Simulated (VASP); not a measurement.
# Converging a slab model of Y(0001), part 5 of 5 (continued)

Aim: find which settings matter for a slab model of Y(0001), and what they cost.

VASP 6.6.1, plane waves and PAW; the level of theory is named at each step.

So far, highest filled level below the vacuum (eV): step 2 (the base run, PBEsol) 3.25; step 12 (a lower cutoff, ENCUT 280, PBEsol) 3.26; step 13 (another smearing width, SIGMA 0.02, PBEsol) 3.21; step 14 (another smearing width, SIGMA 0.4, PBEsol) 3.43; step 16 (another level, functional LDA, disp none) 3.37.

## (19) Another level, functional optB88-vdW, disp nonlocal

This step: optB88-vdW; plane waves and PAW (Y_sv) (VASP 6.6.1).

Edit INCAR of step 18 so:

```diff
@@ -9,3 +9,8 @@
 ALGO = Normal
-GGA = RP
+GGA = BO
+AGGAC = 0
+LUSE_VDW = .TRUE.
+PARAM1 = 0.1833333333
+PARAM2 = 0.22
+LASPH = .TRUE.
 NBANDS = 47
```

POSCAR is that of step 18.

KPOINTS is that of step 18.

The run is started by

```
> mpirun -np 4 vasp_std
```

Output:

```text
[banner, memory and clock lines left out]
running    4 mpi-ranks, on    1 nodes
[...]
|                                                                             |
|               ----> ADVICE to this user running VASP <----                  |
|                                                                             |
|     You have switched on vdW-DFT.                                           |
|     This routine was written and supplied by Jiri Klimes. We recommend      |
|     that you carefully read and cite the following publications:            |
|       J. Klimes, D.R. Bowler, A. Michelides                                 |
|          J. Phys.: Cond Matt. 22 022201 (2010)                              |
|       J. Klimes, D.R. Bowler, A. Michelides                                 |
|          Phys. Rev. B. 83, 195131 (2011)                                    |
|     and references therein.                                                 |
|                                                                             |

 [... a notice as in an earlier step ...]

 LDA part: xc-table for (Slater+PW92), standard interpolation
 POSCAR, INCAR and KPOINTS ok, starting setup
[...]
entering main loop
       N       E                     dE             d eps       ncg     rms          rms(c)
DAV:   1     0.357984054750E+03    0.35798E+03   -0.32824E+04  1528   0.110E+03
DAV:   2     0.247758110253E+02   -0.33321E+03   -0.32277E+03  1268   0.295E+02
DAV:   3    -0.204872230380E+02   -0.45263E+02   -0.44046E+02  1857   0.544E+01
DAV:   4    -0.280027120616E+02   -0.75155E+01   -0.74319E+01  1952   0.245E+01
[...]
DAV:  53    -0.255328545024E+02   -0.80855E-05   -0.93253E-07   906   0.308E-03    0.326E-01
DAV:  54    -0.255327986096E+02    0.55893E-04   -0.13347E-05  1064   0.670E-03    0.303E-01
DAV:  55    -0.255327979505E+02    0.65906E-06   -0.64151E-07   849   0.279E-03
 [... a notice as in an earlier step ...]

   1 F= -.25532798E+02 E0= -.25530922E+02  d E =-.562700E-02
```

It took 6.6 min on 4 MPI ranks; peak memory 2.2 GiB.

From OUTCAR (step 19):

```text
  Total       -3.2252852     -3.2252852     -2.9236311      0.0000000     -0.0000000     -0.0000000
  in kB      -12.7229979    -12.7229979    -11.5330428      0.0000000     -0.0000000     -0.0000000
  external PRESSURE =     -12.3263462 kB  Pullay stress =       0.0000000 kB

 POSITION                                       TOTAL-FORCE (eV/Angst)
 -----------------------------------------------------------------------------------
      0.00000      0.00000      9.00000         0.000000      0.000000      0.276504
      3.65000      2.10733     11.86707        -0.000000     -0.000000     -0.130409
      0.00000      0.00000     14.73415         0.000000     -0.000000      0.010054
      3.65000      2.10733     17.60122        -0.000000     -0.000000      0.000000
      0.00000      0.00000     20.46830         0.000000     -0.000000     -0.010054
      3.65000      2.10733     23.33538        -0.000000     -0.000000      0.130409
      0.00000      0.00000     26.20245         0.000000      0.000000     -0.276504
 -----------------------------------------------------------------------------------
    total drift:                               -0.000000     -0.000000     -0.000000

  FREE ENERGIE OF THE ION-ELECTRON SYSTEM (eV)
  ---------------------------------------------------
  free  energy   TOTEN  =       -25.5327979505 eV

  energy  without entropy=      -25.5271709507  energy(sigma->0) =      -25.53092228

[... 2 parts as in an earlier step ...]

[... 1 further part left out ...]
[key lines of the parts left out:]
E-fermi :   0.2806
```

Against the base run its depth below the vacuum changes by +0.18 eV.

## (20) Another level, functional r2SCAN, disp none

This step: r2SCAN; plane waves and PAW (Y_sv) (VASP 6.6.1).

Edit INCAR of step 19 so:

```diff
@@ -9,7 +9,3 @@
 ALGO = Normal
-GGA = BO
-AGGAC = 0
-LUSE_VDW = .TRUE.
-PARAM1 = 0.1833333333
-PARAM2 = 0.22
+METAGGA = R2SCAN
 LASPH = .TRUE.
```

POSCAR is that of step 19.

KPOINTS is that of step 19.

The run is started by

```
> mpirun -np 4 vasp_std
```

Output:

```text
[banner, memory and clock lines left out]
running    4 mpi-ranks, on    1 nodes
[...]
[... a notice as in an earlier step ...]

 LDA part: xc-table for (None), standard interpolation
 POSCAR, INCAR and KPOINTS ok, starting setup
[...]
entering main loop
       N       E                     dE             d eps       ncg     rms          rms(c)
DAV:   1     0.238880445528E+03    0.23888E+03   -0.33383E+04  1512   0.112E+03
DAV:   2    -0.106933867521E+03   -0.34581E+03   -0.33504E+03  1268   0.303E+02
DAV:   3    -0.156536849183E+03   -0.49603E+02   -0.48313E+02  1857   0.560E+01
DAV:   4    -0.167226044599E+03   -0.10689E+02   -0.10558E+02  2000   0.273E+01
[...]
DAV:  35    -0.140286616252E+03   -0.86538E-05   -0.11797E-05  1314   0.123E-02    0.330E-02
DAV:  36    -0.140286621046E+03   -0.47947E-05   -0.50500E-06   992   0.807E-03    0.133E-02
DAV:  37    -0.140286621391E+03   -0.34490E-06   -0.30761E-06   961   0.717E-03
 [... a notice as in an earlier step ...]

   1 F= -.14028662E+03 E0= -.14028347E+03  d E =-.945398E-02
```

Elapsed: 4.3 min, on 4 MPI ranks; peak memory 1.1 GiB; 17 min of CPU time.

From OUTCAR (step 20):

```text
  Total       -0.4339582     -0.4339582     -0.5372365      0.0000000     -0.0000000     -0.0000000
  in kB       -1.7118638     -1.7118638     -2.1192725      0.0000000     -0.0000000     -0.0000000
  external PRESSURE =      -1.8476667 kB  Pullay stress =       0.0000000 kB

 POSITION                                       TOTAL-FORCE (eV/Angst)
 -----------------------------------------------------------------------------------
      0.00000      0.00000      9.00000        -0.000000     -0.000000      0.073464
      3.65000      2.10733     11.86707        -0.000000      0.000000     -0.084708
      0.00000      0.00000     14.73415         0.000000      0.000000      0.024471
      3.65000      2.10733     17.60122         0.000000     -0.000000      0.000000
      0.00000      0.00000     20.46830         0.000000      0.000000     -0.024471
      3.65000      2.10733     23.33538        -0.000000      0.000000      0.084708
      0.00000      0.00000     26.20245        -0.000000     -0.000000     -0.073464
 -----------------------------------------------------------------------------------
    total drift:                               -0.000001     -0.000000      0.000000

  FREE ENERGIE OF THE ION-ELECTRON SYSTEM (eV)
  ---------------------------------------------------
  free  energy   TOTEN  =      -140.2866213913 eV

  energy  without entropy=     -140.2771674063  energy(sigma->0) =     -140.28347006

[... 2 parts as in an earlier step ...]

[... 1 further part left out ...]
[key lines of the parts left out:]
E-fermi :   0.4219
```

Against the base run its depth below the vacuum changes by +0.03 eV.

## (21) Side by side

Times are for 4 MPI ranks of AMD EPYC 7R43, shared host. The runs compared:

| no. | functional | highest filled level below the vacuum (eV) | time | memory (GiB) |
| --- | --- | --- | --- | --- |
| 1 | LDA | 3.367 | 2.2 min | 0.91 |
| 2 | PBE | 3.202 | 2.7 min | 1.1 |
| 3 | RPBE | 3.107 | 2.2 min | 1.1 |
| 4 | optB88-vdW | 3.431 | 6.6 min | 2.2 |
| 5 | r2SCAN | 3.281 | 4.3 min | 1.1 |

## (22) All runs together

This step: slab, study of settings, base PBEsol; plane waves and PAW (VASP 6.6.1).

No new run; the numbers come from the runs before.

Numbers from this step:

```yaml
highest_filled_level_below_the_vacuum: 3.248 eV
```

Energies of other functionals are not comparable and are left out. All runs:

```
change from the base run  level below the vacuum (eV)  shift (eV)  energy change (meV/atom)  core seconds
                    base                        3.248           0                         0           580
              mesh 3 x 3                        3.361       0.113                        25           152
              mesh 6 x 6                        3.211      -0.037                      -5.7           548
            mesh 12 x 12                        3.275       0.027                         1         872.4
              vacuum 5 A                            -           -                     -67.2           264
              vacuum 8 A                            -           -                      -0.7           432
             vacuum 24 A                        3.236      -0.012                         0           684
           cutoff 210 eV                        3.246      -0.002                       8.8           284
           cutoff 280 eV                        3.262       0.014                       4.3           352
        smearing 0.02 eV                        3.208      -0.039                       0.3           600
         smearing 0.4 eV                        3.428        0.18                      -0.8           408
                     LDA                        3.367       0.119                         -           540
                     PBE                        3.202      -0.046                         -           640
                    RPBE                        3.107       -0.14                         -           536
              optB88-vdW                        3.431       0.183                         -          1584
                  r2SCAN                        3.281       0.033                         -          1020
```

## (23) Results

* highest filled level below the vacuum: 3.25 eV

**Reading.** The base run puts the highest filled level 3.25 eV below the vacuum at the upper face. Among the meshes tried the largest shift is 0.11 eV (mesh 3 x 3, at 0.26 times the cost). The vacuum widths shift it by about 0.01 eV or less. Among the lower cutoffs the largest shift is 0.01 eV (cutoff 280 eV, at 0.61 times the cost). Among the smearing widths the largest shift is 0.18 eV (smearing 0.4 eV, at 0.70 times the cost). With vacuum 5 A and vacuum 8 A the program printed no vacuum level, so no level is given there, and the line on vacuum widths holds for the others alone. The functionals span 0.32 eV, from RPBE to optB88-vdW. The program warns that it found no field-free region at its default tolerance, also in runs whose level could not be checked against a flat part of the potential; that adds doubt to those levels. The thickness of the slab was not varied, and the small cell can't reconstruct. Costs come from a shared host, and the base run also writes a finer density of states, so small ratios mean little. All runs hold the atoms as cut and share one family of PAW data sets, so relaxation and each functional's own lattice are left out. LASPH is on in the runs with optB88-vdW and r2SCAN and off in those with LDA, PBE, PBEsol and RPBE, so these rows differ in more than the functional. In 1 of the runs the program warns that the highest band is occupied, so too few bands may distort their numbers, and shifts that rest on them are no clean test of a setting.

## Correction: the electronic cycle stopped too early

The electronic cycle of the single point in step 19 ended like this:

```text
DAV:  53    -0.255328545024E+02   -0.80855E-05   -0.93253E-07   906   0.308E-03    0.326E-01
DAV:  54    -0.255327986096E+02    0.55893E-04   -0.13347E-05  1064   0.670E-03    0.303E-01
DAV:  55    -0.255327979505E+02    0.65906E-06   -0.64151E-07   849   0.279E-03
```

It met EDIFF = 1e-06 eV while the density's residual, rms(c) in the last column, was still 0.03. EDIFF only tests the change in energy from one step to the next, and that can pause while the density is still moving.

The log of the same run has this warning:

```text
|     Did not find any points to average over, which means that no vacuum     |
|     field-free region was found. Please increase the size of  your cell     |
|     in the dimension of the dipole correction to obtain accurate            |
|     workfunction values.                                                    |
```

Levels are measured from the potential in the vacuum, so it has to be flat there. Widening the vacuum shows whether it was wide enough.

The rerun has a tighter EDIFF and has 8 Å more vacuum, with the slab unchanged. Its thresholds are tighter too, and the first input is also run with tightened thresholds, to tell their effect from the setting's. Gentler mixing helps it to converge. Changes to INCAR:

```diff
-EDIFF = 1E-06
+EDIFF = 1E-08
-NELM = 120
+NELM = 300
+AMIN = 0.01
+AMIX = 0.1
+BMIX = 1
```

VASP rounds the bands to 48 for these ranks. The runs side by side:

| run | EDIFF (eV) | last rms(c) | cell height (Å) | work function, upper face (eV) | wall time |
| --- | --- | --- | --- | --- | --- |
| first run | 1e-06 | 3.0e-02 | 35.2 | 3.431 | 6.6 min |
| tighter thresholds and a steadier solver | 1e-08 | 8.3e-06 | 35.2 | 3.394 | 7.3 min |
| rerun | 1e-08 | 1.7e-05 | 43.2 | 3.394 | 17 min |

The rerun's log still has the warning on the vacuum. The first run was on 4 MPI ranks of AMD EPYC 7R43 (Zen 3), shared host. The new runs used another build of VASP 6.6.1, on 8 MPI ranks of AMD EPYC (Zen 3) in a virtual machine, shared host.

The work function at the upper face goes from 3.431 to 3.394 eV (-1.1 %). The second row already has most of that change, so it comes mainly from how the first run was converged. These values supersede the first ones. Other numbers and conclusions above still rest on the first settings, and may be off too.

## Rerun: too few bands and LASPH was left off

The run discussed here is from an earlier part, so its input isn't shown above.

The log of the single point of Y at PBEsol with SIGMA = 0.4 has this warning:

```text
|               ----> ADVICE to this user running VASP <----                  |
|     Your highest band is occupied at some k-points! Unless you are          |
|     performing a calculation for an insulator or semiconductor, without     |
|     unoccupied bands, you have included TOO FEW BANDS!! Please increase     |
|     the parameter NBANDS in file INCAR to ensure that the highest band      |
|     is unoccupied at all k-points. It is always recommended to include      |
|     a few unoccupied bands to accelerate the convergence of                 |
|     molecular-dynamics runs (even for insulators or semiconductors),        |
|     since the presence of unoccupied bands improves wavefunction            |
|     prediction and helps to suppress 'band-crossings'.                      |
```

With 47 bands, the top one holds electrons at some k points. With no empty band above it, the run can't tell whether further states should hold some too. If they should, the Fermi level and all that follows from it are off.

The input of the same run doesn't set LASPH, which is off by default. Inside the PAW spheres, exchange and correlation then miss part of what the density's non-spherical shape contributes. That usually matters most for d and f shells, such as those of Y, and VASP doesn't warn of it.

The log of the same run has this warning:

```text
|     Did not find any points to average over, which means that no vacuum     |
|     field-free region was found. Please increase the size of  your cell     |
|     in the dimension of the dipole correction to obtain accurate            |
|     workfunction values.                                                    |
```

Levels are measured from the potential in the vacuum, so it has to be flat there. Widening the vacuum shows whether it was wide enough.

The rerun has more bands, turns LASPH on and has 16 Å more vacuum, with the slab unchanged. Changes to INCAR:

```diff
-NBANDS = 47
+NBANDS = 72
+LASPH = .TRUE.
```

The runs side by side:

| run | bands | LASPH | cell height (Å) | work function, upper face (eV) | wall time |
| --- | --- | --- | --- | --- | --- |
| first run | 47 | off | 35.2 | 3.428 | 1.7 min |
| the same again | 47 | off | 35.2 | 3.428 | 1.9 min |
| test | 64 | on | 43.2 | 3.430 | 4.1 min |
| rerun | 72 | on | 51.2 | 3.427 | 7.4 min |

The last two rows agree within 0.004 eV, so these results are converged in these settings to about that. The warning on the bands is gone from the rerun's log. The rerun's log still has the warning on the vacuum. The first run was on 4 MPI ranks of AMD EPYC 7R43 (Zen 3), shared host. The new runs used another build of VASP 6.6.1, on 4 MPI ranks of AMD EPYC (Zen 3) in a virtual machine, shared host.

The work function at the upper face goes from 3.428 to 3.427 eV (0.0 %). The other numbers above are still those of the first settings.

[Lines on the potential files, build, host, timing and source positions are cut from VASP's logs without a mark.]

[Logs are printed without paths, hosts, clocks, repeated set-up lines and the standing remarks that a program may print on its own settings, such as how far it seeks lower states.]

[Hosts, paths, dates, database ids (printed as entryN), source tags and the programs' standing remarks are cut or masked in the printed files.]

[Runs that stopped without an error message from VASP are left out.]

[In band tables of VASP the shares of atoms and orbitals are scaled to a sum of 1 inside the atoms' spheres.]
